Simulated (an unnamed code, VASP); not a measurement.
# HfO2 in two plane-wave programs

One calculation is typed for both programs; each brings its own data sets. How far apart do they land? The cell is taken from a series of runs on this material, whose earlier steps may have relaxed, scaled, displaced or heated it; both programs get it as it stands.

Program: the unnamed code. Level of theory: plane waves, with VASP 6.6.1 beside it; PBE. Results are calculated unless marked as measured.

## 1. The structure

The cell holds 3 atoms: 1 Hf and 2 O. Its edges and angles: a = 3.118 Å, b = 3.095 Å, c = 28.700 Å, α = 90.0°, β = 90.0°, γ = 120.2°. Vacuum lies along c.

As a file:

```cif
data_structure
_symmetry_space_group_name_H-M 'P 1'
_symmetry_Int_Tables_number 1
_cell_length_a 3.1181
_cell_length_b 3.0948
_cell_length_c 28.7000
_cell_angle_alpha 90.000
_cell_angle_beta 90.000
_cell_angle_gamma 120.250
_cell_volume 239.24
loop_
_atom_site_label
_atom_site_type_symbol
_atom_site_fract_x
_atom_site_fract_y
_atom_site_fract_z
_atom_site_occupancy
Hf1 Hf 0.33305 0.66611 0.34843 1
O2 O 0.66681 0.33361 0.38912 1
O3 O 0.66681 0.33361 0.30775 1
```

## 2. The unnamed code: zone-centre phonons, PBE, pair 1

The unnamed code runs on its PAW soft_1 files.

Second derivatives magnify differences that forces hide, and they need a tight electronic threshold.

input.yaml reads:

```yaml
crystal:
  lattice:
    - [3.1181450886, 0.0, 0.0]
    - [-1.5590725443, 2.6733889308, 0.0]
    - [0.0, 0.0, 28.7]
  atoms:
    - { symbol: Hf, position: [0.3330526337, 0.6661052675, 0.3484320557] }
    - { symbol: O, position: [0.6668070165, 0.3336140329, 0.3891180121] }
    - { symbol: O, position: [0.6668070165, 0.3336140329, 0.3077460993] }
  periodic: [true, true, false]
kpoints:
  mp_grid: { grid: [12, 12, 1] }
hamiltonian:
  xc: pbe
  pseudopotentials: { kind: paw, paw: { folder: soft_1 } }
scf:
  occupations: { method: fixed }
output:
  eigenvalues: true
phonons:
  method: dfpt
```

Started as:

```sh
$ dft run input.yaml --threads 4 --pin off --max-ram 16384MiB --backend cpu --events-out ev --progress --plain --runs-dir out
```

Numbers of over 12 decimals in the logs are rounded to 6 here.

Output:

```text
Warning: crystal.symmetry: narrowed to the stabiliser of the run's FFT grids — unitary ops 4 → 2. A phonons.method: dfpt run fills in the rows of the dynamical matrix that it does not solve by its symmetry operations, which is exact only for operations that map its FFT grids onto themselves: filled in by any other, the frequencies could depend on the order in which like atoms are typed, or, by more than the grids' own error, on where the crystal sits among the grids' points. Excluded: 2 operations. The run can therefore solve more perturbations, solve them on more k-points, or both, and cost more. [rest of the remark cut]
Engine: dft, aarch64-unknown-linux-gnu
Pseudopotentials: kind: paw
Pseudopotential: Hf, paw, valence charge 26, recommended cutoff 420 eV (normal), soft_1/Hf.paw
Pseudopotential: O, paw, valence charge 6, recommended cutoff 420 eV (normal), soft_1/O.paw
Functional definition: PBE
  parameter kappa = 0.804
  parameter beta = 0.066725
  exchange = pbe_x(kappa = kappa, mu = beta*pi^2/3)
  correlation = pbe_c(beta = beta)
Crystal: 3 atoms, lattice volume = 239.244 Å³
Basis set: ecut = 420 eV, 4631 PW (Γ), exchange–correlation on 48×48×384 points (8 copies of the dense FFT grid, shifted against one another)
Bands: 23, of which v1, the nominal top of the filled ones, is band 19 counted from 1 (18 counted from 0)
Symmetry: 4 space group operations
k-points: 43 of 144 (irreducible under 2 space group operations, time reversal used)
Non-local potential: Hf, projectors of the file, l = 0: 3, l = 1: 2, l = 2: 2, l = 3: 3
Non-local potential: O, projectors of the file, l = 0: 2, l = 1: 2, l = 2: 1
PAW form: soft (Blöchl's): semilocal exchange-correlation on the pseudo side does not see the compensation charge
PAW one-centre angular grid: Hf, 590 points (default); XC on 64 Gauss nodes
PAW one-centre angular grid: O, 110 points (default); XC on 64 Gauss nodes
Initial density: superposition of atomic densities (neutral atoms: chi_scale 0, normalization atom)
Initial wavefunctions: pseudopotential atomic-orbital guess
Functional: x = pbe(κ = 0.804, μ = 0.219515), c = pbe(β = 0.066725)
SCF iter   1: F=—  HF=-16864.171607 eV  |F-HF|=—  |Δ(HF+E_count)|=         —  Δρ=7.53e-2  dr2=1.55e1  ethr=3.10e-3  ⟨swp⟩=7.2  Hψ=5396  notcnv=0  defer=70
preconditioner: auto → Resta (q_TF=auto, 2.008 Å⁻¹)  ε∞=1.7  [insulator: Δε(μ)=5.425 eV  Ē_g=17.754 eV  n_scr=18 (ndim 8)  ℏωp=14.4 eV  f_vac=0.806  ε∞_Penn≈1.7  vacuum switching on, ρ_ref=2.3e-2 e/Å³]
SCF iter   2: F=—  HF=-16861.499262 eV  |F-HF|=—  |Δ(HF+E_count)|=    2.67e0  Δρ=5.76e-2  dr2=6.15e0  ethr=3.10e-3  ⟨swp⟩=5.3  Hψ=3737  notcnv=0  defer=58
SCF iter   3: F=—  HF=-16860.257948 eV  |F-HF|=—  |Δ(HF+E_count)|=    1.24e0  Δρ=1.23e-2  dr2=3.12e-1  ethr=3.10e-3  ⟨swp⟩=4.2  Hψ=2881  notcnv=0  defer=73
SCF iter   4: F=—  HF=-16860.228831 eV  |F-HF|=—  |Δ(HF+E_count)|=   2.91e-2  Δρ=4.93e-3  dr2=7.54e-2  ethr=8.20e-4  ⟨swp⟩=3.8  Hψ=2693  notcnv=0  defer=85
SCF iter   5: F=—  HF=-16860.206149 eV  |F-HF|=—  |Δ(HF+E_count)|=   2.27e-2  Δρ=1.81e-3  dr2=1.35e-2  ethr=1.98e-4  ⟨swp⟩=3.2  Hψ=2246  notcnv=0  defer=86
SCF iter   6: F=—  HF=-16860.203342 eV  |F-HF|=—  |Δ(HF+E_count)|=   2.81e-3  Δρ=4.05e-4  dr2=4.04e-4  ethr=3.55e-5  ⟨swp⟩=3.3  Hψ=2087  notcnv=0  defer=86
SCF iter   7: F=—  HF=-16860.203308 eV  |F-HF|=—  |Δ(HF+E_count)|=   3.39e-5  Δρ=1.13e-4  dr2=2.12e-5  ethr=1.06e-6  ⟨swp⟩=3.5  Hψ=2460  notcnv=0  defer=86
SCF iter   8: F=—  HF=-16860.203314 eV  |F-HF|=—  |Δ(HF+E_count)|=   6.00e-6  Δρ=3.07e-5  dr2=1.77e-6  ethr=5.58e-8  ⟨swp⟩=3.3  Hψ=2422  notcnv=0  defer=86
SCF iter   9: F=—  HF=-16860.203313 eV  |F-HF|=—  |Δ(HF+E_count)|=   1.39e-6  Δρ=6.69e-6  dr2=1.66e-7  ethr=4.66e-9  ⟨swp⟩=3.3  Hψ=2348  notcnv=0  defer=86
SCF iter  10: F=—  HF=-16860.203313 eV  |F-HF|=—  |Δ(HF+E_count)|=   4.24e-8  Δρ=1.18e-6  dr2=4.66e-9  ethr=4.36e-10  ⟨swp⟩=3.1  Hψ=1860  notcnv=0  defer=86
SCF iter  11: F=—  HF=-16860.203313 eV  |F-HF|=—  |Δ(HF+E_count)|=  2.87e-10  Δρ=3.43e-7  dr2=1.65e-10  ethr=1.23e-11  ⟨swp⟩=3.5  Hψ=2415  notcnv=0  defer=85
SCF iter  12: F=-16860.203313 eV  HF=-16860.203313 eV  |F-HF|=8.00e-11  |Δ(HF+E_count)|=  8.37e-11  Δρ=7.49e-8  dr2=8.02e-12  ethr=1.00e-12  ⟨swp⟩=18.4  Hψ=9991  notcnv=0
SCF 1 converged in 12 iterations: F = -16860.203313 eV  dr2 = 8.02e-12
  greatest PAW one-centre occupation: 0.999 electrons in one spin orbital (limit 2), on the Hf atom at site 0 (counted from 0), in its partial waves of l = 0
DFPT response loops at Γ: preconditioner auto → none (the input reference at scf.mixing.eps_inf says where Resta's filter doesn't serve); β = 0.50; Broyden in place of MSR1
SCF converged after 12 iterations
Free energy (F): -16860.203313 eV
Harris-Foulkes:  -16860.203313 eV  (|F-HF|=8.00e-11)
Internal energy: -16860.203313 eV  (E = F + TS)
E sigma→0 (E₀):  -16860.203313 eV
Fermi energy:    -8.203344 eV
--- Per-component energies (eV) ---
  E_band       = -859.274616
  E_kinetic    = 742.356669
  E_local      = -105088.469904  (includes V_loc(G=0)·N_el)
  E_nonlocal   = 167.295124
  E_hartree    = 51952.638016
  E_xc         = -409.388387
  E_vxc        = -437.024079  (∫ρ·V_xc dr)
  E_paw        = -8024.230390  (= ΣΔE_a)
  E_vpaw       = -148.710038  (= ΣTr[D̂ρ^β])
  E_aug_tail   = 0.001591  (compensation charges beyond the density's cutoff)
  E_ewald      = 43799.593968
  E_smearing   = -0.000000  (= −TS)
  E_closure    = 0.000000  (closes the sum)
  Σ components = -16860.203313   (vs F -16860.203313, Δ=0.00e0)
--- Band table (eV; the first three rows and the last of 43) ---
  k-point 0: bands = [... 15 lower, -11.2187, -9.9065, -9.8758, -8.4121, -4.5460, -2.8064, -2.1307, -1.9820]
  k-point 1: bands = [... 15 lower, -11.1908, -10.0007, -9.9864, -8.3506, -4.4355, -2.9169, -2.0875, -1.6988]
  k-point 2: bands = [... 15 lower, -10.9022, -10.2455, -10.2436, -8.2579, -4.7763, -2.2480, -1.9573, -1.9401]
  k-point 42: bands = [... 15 lower, -11.1781, -10.1900, -9.9048, -8.3279, -6.1331, -2.3618, -0.9972, -0.1497]
--- Phonons (Γ-DFPT): 9 representative perturbations + reference, on 43 of 144 k-points (Σ response iterations 41) ---
  ASR residual: 9.627e-5 → 0.000e0 eV/Å²; symmetrization residual: 5.328e-6 eV/Å²
  The last average, over the group as it would stand without the narrowing to the FFT grids, took up to 3.644e-6 eV/Å² of the zone centre's force constants
  ASR residual per site (eV/Å²): 8.58e-5 7.61e-5 9.63e-5
  Γ frequencies (cm⁻¹): -166.71 -166.56 0.00 0.00 0.00 368.65 370.12 545.81 683.22
  non-analytic LO–TO correction: not included (Born effective charges unavailable; polar crystals: no LO–TO splitting at Γ)
```

Elapsed: 64 s, on 4 threads of Arm Neoverse V2, shared host; peak memory 1.1 GiB.

In the SCF lines HF is the Harris–Foulkes energy and dr2 the Hartree energy of the density residual, in eV; the loop may stop once dr2 is under the threshold and the program's other checks hold. Hψ counts applications of the Hamiltonian.

[end of part 1 of 3]

[Lines on the potential files, build, host, timing and source positions are cut from VASP's logs without a mark.]

[Logs are printed without paths, hosts, clocks, repeated set-up lines and the standing remarks that a program may print on its own settings, such as how far it seeks lower states.]

[Hosts, paths, dates, database ids (printed as entryN), source tags and the programs' standing remarks are cut or masked in the printed files.]

[VASP runs that did not converge can be left out without a line of their own.]
